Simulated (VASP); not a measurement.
# Quasiparticle energies of TiO2 (Rutile) in VASP, part 4 of 5

Aim: the quasiparticle gap of TiO2 (Rutile), and what it costs to get it. The cell is of the rutile type, one of the forms listed for this formula. The start is a cell from a database of measured crystal structures.

VASP 6.6.1, plane waves and PAW; the level of theory is named at each step.

Still holding for the runs below: This run has no spin polarisation, although Ti can carry a moment.

So far, quasiparticle gap on the mesh (eV): step 3 (G0W0, bands in the sums 64) 3.49; step 5 (G0W0, bands in the sums 96) 3.46; step 7 (G0W0, bands in the sums 128) 3.42; step 9 (G0W0, bands in the sums 168) 3.40.

### 11. G0W0, bands in the sums 216

This step: G0W0 on PBE, no spin polarisation; plane waves and PAW (Ti_sv_GW, O_GW) (VASP 6.6.1).

The sums now run over 216 bands at the same response cutoff.

File INCAR:

```
SYSTEM = TiO2
PREC = Accurate
ENCUT = 440
ISMEAR = 0
SIGMA = 0.01
LREAL = .FALSE.
GGA = PE
NBANDS = 216
LASPH = .TRUE.
ALGO = EVGW0
NELMGW = 1
ENCUTGW = 200
NOMEGA = 64
PRECFOCK = Fast
NBANDSGW = 32
LWAVE = .FALSE.
LCHARG = .FALSE.
```

File POSCAR:

```
TiO2
1.0
    4.5922000000      0.0000000000      0.0000000000
    0.0000000000      4.5922000000      0.0000000000
    0.0000000000      0.0000000000      2.9574000000
Ti O
2 4
Direct
    0.5000000000      0.5000000000      0.5000000000
    0.0000000000      0.0000000000      0.0000000000
    0.8049600000      0.1950400000      0.5000000000
    0.6950400000      0.6950400000      0.0000000000
    0.1950400000      0.8049600000      0.5000000000
    0.3049600000      0.3049600000      0.0000000000
```

File KPOINTS:

```
Automatic mesh
0
Gamma
4 4 4
0 0 0
```

PAW data sets: Ti_sv_GW and O_GW (PBE family, release 64).

Command:

```sh
> mpirun -np 8 vasp_std
```

Log:

```text
[banner, memory and clock lines left out]
running    8 mpi-ranks, on    1 nodes
[...]
[... a notice as in an earlier step ...]

 [... a notice as in an earlier step ...]

 LDA part: xc-table for (Slater+PW92), standard interpolation
 found WAVECAR, reading the header
 POSCAR, INCAR and KPOINTS ok, starting setup
[...]
reading WAVECAR
 the WAVECAR file was read successfully
 initial charge from wavefunction
 available memory per node:     91.65 GB, setting MAXMEM to     93853

 The Fermi energy was updated, please check that it is located mid-gap
 values below the HOMO (VB) or above the LUMO (CB) will cause erroneous energies
 E-fermi :   5.7821

 calculate exact exchange contribution
 the WAVEDER file was read successfully
energies w=
    0.000    0.000    0.846    0.000    1.691    0.000    2.531    0.000
    3.366    0.000    4.194    0.000    5.013    0.000    5.823    0.000
    6.623    0.000    7.411    0.000    8.189    0.000    8.956    0.000
[...]
total number of BLAS operations      19456.87 Gflops
NQ=  14    0.2500    0.0000    0.5000,
|.........|.........|.........|.........|.........|.........|.........|.........
[... 12 lines left out ...]
 performed      19611000 updates of chi_q(r,r)
 total number of BLAS operations      25306.09 Gflops
NQ=  18    0.5000    0.5000    0.5000,
|.........|.........|.........|.........|.........|.........|.........|.........
 performed      20449000 updates of chi_q(r,r)
 total number of BLAS operations      26467.17 Gflops
 resolving degeneracies of screened two electron integrals

 calculate QP shifts <psi_nk| G(iteration)W_0 |psi_nk>: iteration 1
 entering main loop
```

It took 6.6 min on 8 MPI ranks of AMD EPYC 7R43, shared host; peak memory 3.2 GiB.

OUTCAR, selected parts (step 11):

```text
 QP shifts <psi_nk| G(iteration)W_0 |psi_nk>: iteration 1
 for sc-GW calculations column KS-energies equals QP-energies in previous step
 and V_xc(KS)=  KS-energies - (<T + V_ion + V_H > + <T+V_H+V_ion>^1  + <V_x>^1)
 k-point   1 :       0.0000    0.0000    0.0000
  band No.  KS-energies  QP-energies   sigma(KS)   V_xc(KS)     V^pw_x(r,r')   Z            occupation Imag(sigma)
    ...
     21       4.1372       3.8808     -20.8804     -20.5236     -25.3393       0.7187       2.0000       0.2672
     22       4.3940       4.2328     -20.6190     -20.3937     -24.9803       0.7156       2.0000       0.2668
     23       4.3940       4.2328     -20.6190     -20.3937     -24.9803       0.7156       2.0000       0.2668
     24       4.8420       4.6998     -20.3592     -20.1569     -24.8998       0.7031       2.0000       0.2863
     25       6.7222       8.1364     -17.6093     -19.5936     -11.2112       0.7127       0.0000      -0.3386
     26       7.0306       8.3596     -17.4113     -19.2732     -11.2766       0.7138       0.0000      -0.3340
     27       7.2580       8.6141     -17.9499     -19.9102     -11.3917       0.6918       0.0000      -0.3713
     28       7.3492       8.7608     -18.2031     -20.2413     -11.4264       0.6926       0.0000      -0.3765
    ...

[... 1 part as in an earlier step ...]

[... 2 further parts left out ...]
[key lines of the parts left out:]
E-fermi :   5.7821
```

The gap is now 3.369 eV, -29 meV against the GW run before.

### 12. Empty bands

This step: PBE, no spin polarisation; plane waves and PAW (Ti_sv_GW, O_GW) (VASP 6.6.1).

The empty bands are made again, for the run that follows.

File INCAR:

```
SYSTEM = TiO2
PREC = Accurate
ENCUT = 440
ISMEAR = 0
SIGMA = 0.01
LREAL = .FALSE.
GGA = PE
NBANDS = 272
LASPH = .TRUE.
ALGO = Exact
NELM = 1
LWAVE = .TRUE.
LCHARG = .FALSE.
LOPTICS = .TRUE.
NEDOS = 1000
CSHIFT = 0.1
```

POSCAR is that of step 11.

KPOINTS is that of step 11.

Command:

```sh
> mpirun -np 8 vasp_std
```

Log:

```text
[banner, memory and clock lines left out]
running    8 mpi-ranks, on    1 nodes
[...]
[... a notice as in an earlier step ...]

 LDA part: xc-table for (Slater+PW92), standard interpolation
 found WAVECAR, reading the header
  number of bands has changed, file:    30 present:   272
  trying to continue reading WAVECAR, but it might fail
 POSCAR, INCAR and KPOINTS ok, starting setup
[...]
reading WAVECAR
 random initialization beyond band           30
 the WAVECAR file was read successfully
 initial charge from wavefunction
 entering main loop
       N       E                     dE             d eps       ncg     rms          rms(c)
DIA:   1    -0.582075834724E+02   -0.58208E+02    0.00000E+00     0   0.000E+00
   1 F= -.58207583E+02 E0= -.58207583E+02  d E =-.512321E-55
 writing wavefunctions
 optical routines
 imaginary and real dielectric function
 recalculating local potential from charge density
 direction            1
 direction            2
 direction            3
```

The job ended after 19 s (8 MPI ranks; peak memory 1.8 GiB; 2.4 min of CPU time).

From OUTCAR (step 12):

```text
  Total        0.5018781      0.5018781      0.3815832     -0.0000000      0.0000000      0.0000000
  in kB       12.8930959     12.8930959      9.8027556     -0.0000000      0.0000000      0.0000000
  external PRESSURE =      11.8629825 kB  Pullay stress =       0.0000000 kB

 POSITION                                       TOTAL-FORCE (eV/Angst)
 -----------------------------------------------------------------------------------
      2.29610      2.29610      1.47870         0.000000     -0.000000     -0.000000
      0.00000      0.00000      0.00000         0.000000     -0.000000     -0.000000
      3.69654      0.89566      1.47870        -0.071695      0.071695     -0.000000
      3.19176      3.19176      0.00000         0.071695      0.071695     -0.000000
      0.89566      3.69654      1.47870         0.071695     -0.071695      0.000000
      1.40044      1.40044      0.00000        -0.071695     -0.071695      0.000000
 -----------------------------------------------------------------------------------
    total drift:                                0.000000     -0.000000     -0.000000

  FREE ENERGIE OF THE ION-ELECTRON SYSTEM (eV)
  ---------------------------------------------------
  free  energy   TOTEN  =       -58.2075834724 eV

  energy  without entropy=      -58.2075834724  energy(sigma->0) =      -58.20758347

[... 1 part as in an earlier step ...]

[... 2 further parts left out ...]
[key lines of the parts left out:]
E-fermi :   4.9507
```

WAVECAR now holds 272 bands for 48 electrons.

### 13. G0W0, bands in the sums 272

This step: G0W0 on PBE, no spin polarisation; plane waves and PAW (Ti_sv_GW, O_GW) (VASP 6.6.1).

The sums now run over 272 bands at the same response cutoff.

File INCAR:

```
SYSTEM = TiO2
PREC = Accurate
ENCUT = 440
ISMEAR = 0
SIGMA = 0.01
LREAL = .FALSE.
GGA = PE
NBANDS = 272
LASPH = .TRUE.
ALGO = EVGW0
NELMGW = 1
ENCUTGW = 200
NOMEGA = 64
PRECFOCK = Fast
NBANDSGW = 32
LWAVE = .FALSE.
LCHARG = .FALSE.
```

POSCAR is that of step 12.

KPOINTS is that of step 12.

Command:

```sh
> mpirun -np 8 vasp_std
```

Log:

```text
[banner, memory and clock lines left out]
running    8 mpi-ranks, on    1 nodes
[...]
[... a notice as in an earlier step ...]

 [... a notice as in an earlier step ...]

 LDA part: xc-table for (Slater+PW92), standard interpolation
 found WAVECAR, reading the header
 POSCAR, INCAR and KPOINTS ok, starting setup
[...]
reading WAVECAR
 the WAVECAR file was read successfully
 initial charge from wavefunction
 available memory per node:     88.28 GB, setting MAXMEM to     90402

 The Fermi energy was updated, please check that it is located mid-gap
 values below the HOMO (VB) or above the LUMO (CB) will cause erroneous energies
 E-fermi :   5.7821

 calculate exact exchange contribution
 the WAVEDER file was read successfully
energies w=
    0.000    0.000    0.846    0.000    1.691    0.000    2.531    0.000
    3.366    0.000    4.194    0.000    5.013    0.000    5.823    0.000
    6.622    0.000    7.411    0.000    8.189    0.000    8.956    0.000
[...]
total number of BLAS operations      24825.14 Gflops
NQ=  14    0.2500    0.0000    0.5000,
|.........|.........|.........|.........|.........|.........|.........|.........
[... 3 lines left out ...]
|.........|.........|.........|.........|.........|.........|.........|.........
 performed      21971000 updates of chi_q(r,r)
 total number of BLAS operations      28581.35 Gflops
NQ=  16    0.2500    0.2500    0.5000,
|.........|.........|.........|.........|.........|.........|.........|.........
 performed      23359000 updates of chi_q(r,r)
 total number of BLAS operations      30236.45 Gflops
NQ=  17    0.5000    0.2500    0.5000,
|.........|.........|.........|.........|.........|.........|.........|.........
 performed      25026000 updates of chi_q(r,r)
 total number of BLAS operations      32285.80 Gflops
NQ=  18    0.5000    0.5000    0.5000,
|.........|.........|.........|.........|.........|.........|.........|.........
 performed      26101000 updates of chi_q(r,r)
 total number of BLAS operations      33774.36 Gflops
 resolving degeneracies of screened two electron integrals

 calculate QP shifts <psi_nk| G(iteration)W_0 |psi_nk>: iteration 1
 entering main loop
```

Elapsed: 11 min, on 8 MPI ranks; peak memory 3.4 GiB.

OUTCAR, selected parts (step 13):

```text
 QP shifts <psi_nk| G(iteration)W_0 |psi_nk>: iteration 1
 for sc-GW calculations column KS-energies equals QP-energies in previous step
 and V_xc(KS)=  KS-energies - (<T + V_ion + V_H > + <T+V_H+V_ion>^1  + <V_x>^1)
 k-point   1 :       0.0000    0.0000    0.0000
  band No.  KS-energies  QP-energies   sigma(KS)   V_xc(KS)     V^pw_x(r,r')   Z            occupation Imag(sigma)
    ...
     21       4.1372       3.8085     -20.9811     -20.5236     -25.3393       0.7186       2.0000       0.2663
     22       4.3940       4.1623     -20.7174     -20.3937     -24.9803       0.7155       2.0000       0.2664
     23       4.3940       4.1623     -20.7174     -20.3937     -24.9803       0.7155       2.0000       0.2664
     24       4.8420       4.6297     -20.4589     -20.1569     -24.8998       0.7030       2.0000       0.2855
     25       6.7222       8.0373     -17.7481     -19.5936     -11.2112       0.7126       0.0000      -0.3393
     26       7.0306       8.2655     -17.5429     -19.2732     -11.2766       0.7137       0.0000      -0.3344
     27       7.2580       8.5192     -18.0872     -19.9102     -11.3917       0.6918       0.0000      -0.3717
     28       7.3492       8.6622     -18.3456     -20.2413     -11.4264       0.6926       0.0000      -0.3769
    ...

[... 1 part as in an earlier step ...]

[... 2 further parts left out ...]
[key lines of the parts left out:]
E-fermi :   5.7821
```

The gap is now 3.345 eV, -24 meV against the GW run before.

### 14. Empty bands

This step: PBE, no spin polarisation; plane waves and PAW (Ti_sv_GW, O_GW) (VASP 6.6.1).

The empty bands are made again, for the run that follows.

File INCAR:

```
SYSTEM = TiO2
PREC = Accurate
ENCUT = 440
ISMEAR = 0
SIGMA = 0.01
LREAL = .FALSE.
GGA = PE
NBANDS = 336
LASPH = .TRUE.
ALGO = Exact
NELM = 1
LWAVE = .TRUE.
LCHARG = .FALSE.
LOPTICS = .TRUE.
NEDOS = 1000
CSHIFT = 0.1
```

POSCAR is that of step 13.

KPOINTS is that of step 13.

Command:

```sh
> mpirun -np 8 vasp_std
```

Log:

```text
[banner, memory and clock lines left out]
running    8 mpi-ranks, on    1 nodes
[...]
[... a notice as in an earlier step ...]

 LDA part: xc-table for (Slater+PW92), standard interpolation
 found WAVECAR, reading the header
  number of bands has changed, file:    30 present:   336
  trying to continue reading WAVECAR, but it might fail
 POSCAR, INCAR and KPOINTS ok, starting setup
[...]
reading WAVECAR
 random initialization beyond band           30
 the WAVECAR file was read successfully
 initial charge from wavefunction
 entering main loop
       N       E                     dE             d eps       ncg     rms          rms(c)
[... 1 cycle as in an earlier step ...]
   1 F= -.58207583E+02 E0= -.58207583E+02  d E =-.143216-114
 writing wavefunctions
 optical routines
 imaginary and real dielectric function
 recalculating local potential from charge density
 direction            1
 direction            2
 direction            3
```

It took 39 s on 8 MPI ranks; peak memory 1.8 GiB.

OUTCAR, selected parts (step 14):

```text
  Total        0.5018782      0.5018782      0.3815832     -0.0000000      0.0000000      0.0000000
  in kB       12.8930961     12.8930961      9.8027556     -0.0000000      0.0000000      0.0000000
  external PRESSURE =      11.8629826 kB  Pullay stress =       0.0000000 kB

 POSITION                                       TOTAL-FORCE (eV/Angst)
 -----------------------------------------------------------------------------------
      2.29610      2.29610      1.47870         0.000000      0.000000      0.000000
      0.00000      0.00000      0.00000         0.000000      0.000000      0.000000
      3.69654      0.89566      1.47870        -0.071695      0.071695      0.000000
      3.19176      3.19176      0.00000         0.071695      0.071695      0.000000
      0.89566      3.69654      1.47870         0.071695     -0.071695      0.000000
      1.40044      1.40044      0.00000        -0.071695     -0.071695      0.000000
 -----------------------------------------------------------------------------------
    total drift:                                0.000000     -0.000000     -0.000000

[... 3 parts as in an earlier step ...]

[... 2 further parts left out ...]
[key lines of the parts left out:]
E-fermi :   5.0018
```

WAVECAR now holds 336 bands for 48 electrons.

### 15. G0W0, bands in the sums 336

This step: G0W0 on PBE, no spin polarisation; plane waves and PAW (Ti_sv_GW, O_GW) (VASP 6.6.1).

The sums now run over 336 bands at the same response cutoff.

File INCAR:

```
SYSTEM = TiO2
PREC = Accurate
ENCUT = 440
ISMEAR = 0
SIGMA = 0.01
LREAL = .FALSE.
GGA = PE
NBANDS = 336
LASPH = .TRUE.
ALGO = EVGW0
NELMGW = 1
ENCUTGW = 200
NOMEGA = 64
PRECFOCK = Fast
NBANDSGW = 32
LWAVE = .FALSE.
LCHARG = .FALSE.
```

POSCAR is that of step 14.

KPOINTS is that of step 14.

Command:

```sh
> mpirun -np 8 vasp_std
```

Log:

```text
[banner, memory and clock lines left out]
running    8 mpi-ranks, on    1 nodes
[...]
[... a notice as in an earlier step ...]

 [... a notice as in an earlier step ...]

 LDA part: xc-table for (Slater+PW92), standard interpolation
 found WAVECAR, reading the header
 POSCAR, INCAR and KPOINTS ok, starting setup
[...]
reading WAVECAR
 the WAVECAR file was read successfully
 initial charge from wavefunction
 available memory per node:     85.22 GB, setting MAXMEM to     87265

 The Fermi energy was updated, please check that it is located mid-gap
 values below the HOMO (VB) or above the LUMO (CB) will cause erroneous energies
 E-fermi :   5.7821

 calculate exact exchange contribution
 the WAVEDER file was read successfully
energies w=
    0.000    0.000    0.846    0.000    1.691    0.000    2.532    0.000
    3.367    0.000    4.194    0.000    5.014    0.000    5.823    0.000
    6.623    0.000    7.412    0.000    8.189    0.000    8.956    0.000
[...]
total number of BLAS operations      30960.31 Gflops
NQ=  14    0.2500    0.0000    0.5000,
|.........|.........|.........|.........|.........|.........|.........|.........
 performed      25796000 updates of chi_q(r,r)
 total number of BLAS operations      33591.93 Gflops
NQ=  15    0.5000    0.0000    0.5000,
|.........|.........|.........|.........|.........|.........|.........|.........
 performed      27399000 updates of chi_q(r,r)
 total number of BLAS operations      35644.52 Gflops
NQ=  16    0.2500    0.2500    0.5000,
|.........|.........|.........|.........|.........|.........|.........|.........
 performed      29131000 updates of chi_q(r,r)
 total number of BLAS operations      37709.73 Gflops
NQ=  17    0.5000    0.2500    0.5000,
|.........|.........|.........|.........|.........|.........|.........|.........
 performed      31207000 updates of chi_q(r,r)
 total number of BLAS operations      40262.61 Gflops
NQ=  18    0.5000    0.5000    0.5000,
|.........|.........|.........|.........|.........|.........|.........|.........
 performed      32552000 updates of chi_q(r,r)
 total number of BLAS operations      42125.44 Gflops
 resolving degeneracies of screened two electron integrals

 calculate QP shifts <psi_nk| G(iteration)W_0 |psi_nk>: iteration 1
 entering main loop
```

Elapsed: 21 min, on 8 MPI ranks; peak memory 3.5 GiB; 2.2 h of CPU time.

From OUTCAR (step 15):

```text
 QP shifts <psi_nk| G(iteration)W_0 |psi_nk>: iteration 1
 for sc-GW calculations column KS-energies equals QP-energies in previous step
 and V_xc(KS)=  KS-energies - (<T + V_ion + V_H > + <T+V_H+V_ion>^1  + <V_x>^1)
 k-point   1 :       0.0000    0.0000    0.0000
  band No.  KS-energies  QP-energies   sigma(KS)   V_xc(KS)     V^pw_x(r,r')   Z            occupation Imag(sigma)
    ...
     21       4.1372       3.7579     -21.0516     -20.5236     -25.3393       0.7185       2.0000       0.2710
     22       4.3940       4.1108     -20.7894     -20.3937     -24.9803       0.7155       2.0000       0.2707
     23       4.3940       4.1108     -20.7894     -20.3937     -24.9803       0.7155       2.0000       0.2707
     24       4.8420       4.5787     -20.5315     -20.1569     -24.8998       0.7030       2.0000       0.2893
     25       6.7222       7.9698     -17.8426     -19.5936     -11.2112       0.7125       0.0000      -0.3394
     26       7.0306       8.2004     -17.6339     -19.2732     -11.2766       0.7136       0.0000      -0.3340
     27       7.2580       8.4536     -18.1842     -19.9102     -11.3917       0.6927       0.0000      -0.3720
     28       7.3492       8.5926     -18.4455     -20.2413     -11.4264       0.6923       0.0000      -0.3772
    ...

[... 1 part as in an earlier step ...]

[... 2 further parts left out ...]
[key lines of the parts left out:]
E-fermi :   5.7821
```

The gap is now 3.329 eV, -16 meV against the GW run before.

### Rerun on a finer frequency grid

The main run discussed here is from an earlier part, so its input isn't shown above.

VASP gave no warning about it, but the frequency grid of the run of G0W0 on PBE for TiO2 with 64 bands and a gap of 3.486 eV is coarse. NOMEGA = 64 has to cover frequencies up to 412 eV, and near 10 eV its points are 0.75 eV apart. A coarse grid also brings a wide broadening, because the default CSHIFT goes as OMEGAMAX/NOMEGA, and that shifts the quasiparticle levels.

The rerun takes more frequencies, sets the end of the grid's dense part (OMEGAMAX), and fixes CSHIFT so that grid and broadening can be tested one at a time. After a fresh ground state and empty bands, the GW step runs with these changes:

```diff
-NOMEGA = 64
+NOMEGA = 384
+MAXMEM = 1400
+OMEGAMAX = 30
+CSHIFT = 0.2
```

MAXMEM only caps each rank's memory. One finer run alone wouldn't show convergence, so it is part of a series:

| run | NOMEGA | OMEGAMAX (eV) | CSHIFT (eV) | spacing near 10 eV (eV) | gap (eV) | wall time |
| --- | --- | --- | --- | --- | --- | --- |
| first run | 64 | default | default | 0.75 | 3.486 | 6.5 min |
| the same again | 64 | default | default | 0.75 | 3.487 | 2.4 min |
| test | 192 | 30 | 0.4 | 0.31 | 3.364 | 4.1 min |
| test | 192 | 30 | 0.2 | 0.31 | 3.346 | 3.8 min |
| rerun | 384 | 30 | 0.2 | 0.15 | 3.333 | 5.9 min |
| test | 384 | 30 | 0.1 | 0.15 | 3.302 | 5.4 min |

Doubling the grid from 192 to 384 points moves the gap by 13 meV. Halving the broadening from 0.4 to 0.2 eV moves it by 19 meV, and halving it again by 30 meV. So the frequency integration is still uncertain by about 0.08 eV. Differences are taken before rounding. The first run was on 8 MPI ranks of AMD EPYC 7R43 (Zen 3), shared host. The new runs used another build of VASP 6.6.1, on 16 MPI ranks of AMD EPYC (Zen 3) in a virtual machine, shared host.

Each of these GW runs was repeated in this way:

| run | first gap (eV) | rerun (eV) | change (eV) | direct gap (eV) | NOMEGA | last doubling (eV) | wall time, on various hosts |
| --- | --- | --- | --- | --- | --- | --- | --- |
| G0W0 on PBE, 64 bands | 3.486 | 3.333 | -0.154 | 3.574 → 3.444 | 64 → 384 | -0.013 | 6.5 min (8 ranks) → 5.9 min (16 ranks) |
| G0W0 on PBE, 96 bands | 3.463 | 3.310 | -0.153 | 3.532 → 3.397 | 64 → 384 | -0.013 | 8.4 min (8 ranks) → 6.8 min (16 ranks) |
| G0W0 on PBE, 128 bands | 3.423 | 3.273 | -0.150 | 3.506 → 3.372 | 64 → 384 | +0.012 | 9 min (8 ranks) → 6.9 min (16 ranks) |
| G0W0 on PBE, 168 bands | 3.398 | 3.252 | -0.146 | 3.466 → 3.321 | 64 → 768 | +0.001 | 6.5 min (8 ranks) → 16 min (14 ranks) |
| G0W0 on PBE, 216 bands (step 11) | 3.369 | 3.222 | -0.147 | 3.437 → 3.291 | 64 → 768 | -0.004 | 6.6 min (8 ranks) → 19 min (12 ranks) |
| G0W0 on PBE, 272 bands (step 13) | 3.345 | 3.200 | -0.144 | 3.408 → 3.265 | 64 → 768 | -0.005 | 11 min (8 ranks) → 13 min (16 ranks) |
| G0W0 on PBE, 336 bands (step 15) | 3.329 | 3.186 | -0.143 | 3.391 → 3.250 | 64 → 768 | -0.008 | 21 min (8 ranks) → 22 min (16 ranks) |

The coarse grids put every gap too high, by 0.14 to 0.15 eV. The reruns' values replace them. Differences between these gaps change by up to 0.011 eV. Any other number above that rests on the quasiparticle levels is still that of the coarse grid. The reruns keep the bands, response cutoff and k mesh of the first, so they say nothing about convergence in those.

(Part 4 of 5 ends here.)

[Lines on the potential files, build, host, timing and source positions are cut from VASP's logs without a mark.]

[Logs are printed without paths, hosts, clocks, repeated set-up lines and the standing remarks that a program may print on its own settings, such as how far it seeks lower states.]

[Hosts, paths, dates, database ids (printed as entryN), source tags and the programs' standing remarks are cut or masked in the printed files.]

[Pressures printed for these runs are not shown converged in the cutoff: they can be off by several GPa and have the wrong sign.]

[In band tables of VASP the shares of atoms and orbitals are scaled to a sum of 1 inside the atoms' spheres.]
